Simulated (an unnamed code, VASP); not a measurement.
## MgO in VASP and in the unnamed code

INCAR

```
PREC = Accurate ; ENCUT = 600
EDIFF = 1E-6 ; ISMEAR = 0
SIGMA = 0.05 ; LREAL = F
LASPH = T ; NELM = 120
ALGO = Normal ; ISIF = 2
LWAVE = F ; LCHARG = F
GGA = PE ; NBANDS = 15
GGA_COMPAT = F
```

Contents of KPOINTS:

```
regular mesh
0
Gamma
  9 9 8
```

File POSCAR:

```
MgO
1.0
    2.9380209034      0.0000000000      0.0000000000
   -1.4690104517      2.5444007392      0.0000000000
    0.0000000000      0.0000000000      2.6796800000
Mg O
1 1
Direct
   -0.3221250606     -0.2358119107      0.0000000000
    0.3333333333      0.6666666667      0.5000000000
```

Input for the unnamed code:

```yaml
crystal:
  lattice:
    - [2.9380209034, 0.0, 0.0]
    - [-1.4690104517, 2.5444007392, 0.0]
    - [0.0, 0.0, 2.67968]
  atoms:
    - { symbol: Mg, position: [-0.3221250606, -0.2358119107, 0.0] }
    - { symbol: O, position: [0.3333333333, 0.6666666667, 0.5] }
basis:
  ecutwfc: 420
kpoints:
  mp_grid: { grid: [9, 9, 8] }
hamiltonian:
  xc: pbe
scf:
  occupations: { method: gaussian, width: 0.05 }
output:
  forces: true
  stress: true
  eigenvalues: true
```

Alike in both runs: task single point; functional PBE; k mesh 9 × 9 × 8; occupations gaussian, width 0.05 eV; no spin polarisation.

```csv
,VASP,unnamed code
version,VASP 6.6.1,unnamed code
potentials or method,"VASP PAW PBE potentials, release 64 (Mg_sv, O), cutoff 600 eV","scalar-relativistic, plane waves, PAW"
valence electrons in the cell,16,16
```

```tsv
	VASP	unnamed code	unnamed code less VASP
gap on the k mesh at the Fermi level (eV)	2.53	2.52	-0.009
least direct gap on the mesh (eV)	2.97	2.96	-0.010
rms of the force components (eV/Å)	5.376	5.279	-0.0961
```

Atom by atom the forces differ by 0.096 eV/Å (rms over components).

Noted on VASP's run: the cutoff is short for stress, so the pressure is rough.

A closer look at the VASP input:

A setting needs another look in the VASP run above. ENCUT = 600 eV leaves little margin over the default cutoff (ENMAX) of the Mg_sv potential. An incomplete basis shows most in the stress, where it acts as a false pressure (Pulay stress), and so also in a relaxed cell. The usual choice for stresses is about 1.3 times the largest ENMAX.

So the calculation was run again with this line in the INCAR, all else as before:

```
ENCUT = 650
```

|  | first run | second run |
| --- | --- | --- |
| pressure (GPa) | 67.53 | 67.08 |
| gap on the k mesh (eV) | 2.53 | 2.53 |
| largest force on an atom (eV/Å) | 9.311 | 9.301 |

With the change the pressure falls by 0.45 GPa. As far as this setting goes, the second run's values are the better ones. The other settings and the input cell are as before, and weren't tested.

Both runs used VASP 6.6.1, the later one in a build with local bug fixes that don't change this comparison.

Launch commands:

- VASP: `mpirun -np 1 vasp_std > vasp.out`
- unnamed code: `dft run input.yaml --threads 1 --pin off --max-ram 1228MiB --backend cpu --events-out ev --progress --plain --runs-dir out`
